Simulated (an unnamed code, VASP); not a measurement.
# MgO2: VASP beside the unnamed code

The input INCAR:

```
PREC = Accurate
ENCUT = 600
EDIFF = 1E-6
ISMEAR = 0
SIGMA = 0.02
LREAL = F
LASPH = T
NELM = 120
ALGO = Normal
ISIF = 2
LWAVE = F
LCHARG = F
GGA = PS
NBANDS = 18
GGA_COMPAT = F
```

Contents of KPOINTS:

```
Automatic mesh
0
Gamma
  12 12 12
```

File POSCAR:

```
MgO2
1.0
    1.5838234691      0.9144209062      3.4573706184
   -1.5838234691      0.9144209062      3.4573706184
    0.0000000000     -1.8288418125      3.4573706184
Mg O
1 2
Direct
    0.0000000000      0.0000000000      0.0000000000
    0.4291433726      0.4291433726      0.4291433726
    0.5708566274      0.5708566274      0.5708566274
```

Input for the unnamed code:

```yaml
crystal:
  lattice:
    - [1.5838234691, 0.9144209062, 3.4573706184]
    - [-1.5838234691, 0.9144209062, 3.4573706184]
    - [0.0, -1.8288418125, 3.4573706184]
  atoms:
    - { symbol: Mg, position: [0.0, 0.0, 0.0] }
    - { symbol: O, position: [0.4291433726, 0.4291433726, 0.4291433726] }
    - { symbol: O, position: [0.5708566274, 0.5708566274, 0.5708566274] }
basis:
  ecutwfc: 420
kpoints:
  mp_grid: { grid: [12, 12, 12] }
  band_path:
    path:
      - [[0.0, 0.0, 0.0], [0.5, 0.5, 0.5], [0.78669864, 0.21330136, 0.5]]
      - [[0.5, -0.21330136, 0.21330136], [0.5, 0.0, 0.0], [0.0, 0.0, 0.0], [0.35665068, -0.35665068, 0.0]]
      - [[0.64334932, 0.0, 0.35665068], [0.5, 0.0, 0.5], [0.0, 0.0, 0.0]]
    npoints: 14
hamiltonian:
  xc: pbesol
scf:
  occupations: { method: gaussian, width: 0.02 }
  n_extra_bands: 7
output:
  forces: true
  stress: true
  eigenvalues: true
  populations: true
  dos: { projected: true, de: 0.02, nscf_kmesh: { grid: [18, 18, 18] } }
  bader: true
  write_density: true
  write_potential: true
  elf: true
  volumetric_format: npy
```

Alike in both runs: task single point; functional PBEsol; k mesh 12 × 12 × 12; occupations gaussian, width 0.02 eV; no spin polarisation.

|  | VASP | unnamed code |
| --- | --- | --- |
| version | VASP 6.6.1 | unnamed code |
| potentials or method | VASP PAW PBE potentials, release 64 (Mg_sv, O), cutoff 600 eV | scalar-relativistic, plane waves, PAW |
| valence electrons in the cell | 22 | 22 |

```csv
,VASP,unnamed code,unnamed code less VASP
gap on the k mesh at the Fermi level (eV),2.45,2.48,+0.024
least direct gap on the mesh (eV),2.45,2.48,+0.024
rms of the force components (eV/Å),0.071,0.000,-0.0705
```

VASP's potentials were made for PBE, not for PBEsol. Atom by atom the forces differ by 0.071 eV/Å (rms over components).

Noted on VASP's run: the cutoff is short for stress, so the pressure is rough.

Follow-up:

There is a fault in the input of the VASP run above. ENCUT = 600 eV leaves little margin over the default cutoff (ENMAX) of the Mg_sv potential. An incomplete basis shows most in the stress, where it acts as a false pressure (Pulay stress), and so also in a relaxed cell. The usual choice for stresses is about 1.3 times the largest ENMAX.

So the calculation was run again with this line in the INCAR, all else as before:

```
ENCUT = 650
```

|  | first run | second run |
| --- | --- | --- |
| pressure (GPa) | 0.13 | -0.15 |
| gap on the k mesh (eV) | 2.45 | 2.45 |
| largest force on an atom (eV/Å) | 0.150 | 0.141 |

With the change the pressure falls by 0.28 GPa. As far as this setting goes, the second run's values are the better ones. The other settings and the input cell are as before, and weren't tested.

Both runs used VASP 6.6.1, the later one in a build with local bug fixes that don't change this comparison.

Launch commands:

- VASP: `mpirun -np 1 vasp_std > vasp.out`
- unnamed code: `dft run input.yaml --threads 1 --pin off --max-ram 2560MiB --backend cpu --events-out ev --progress --plain --runs-dir out`
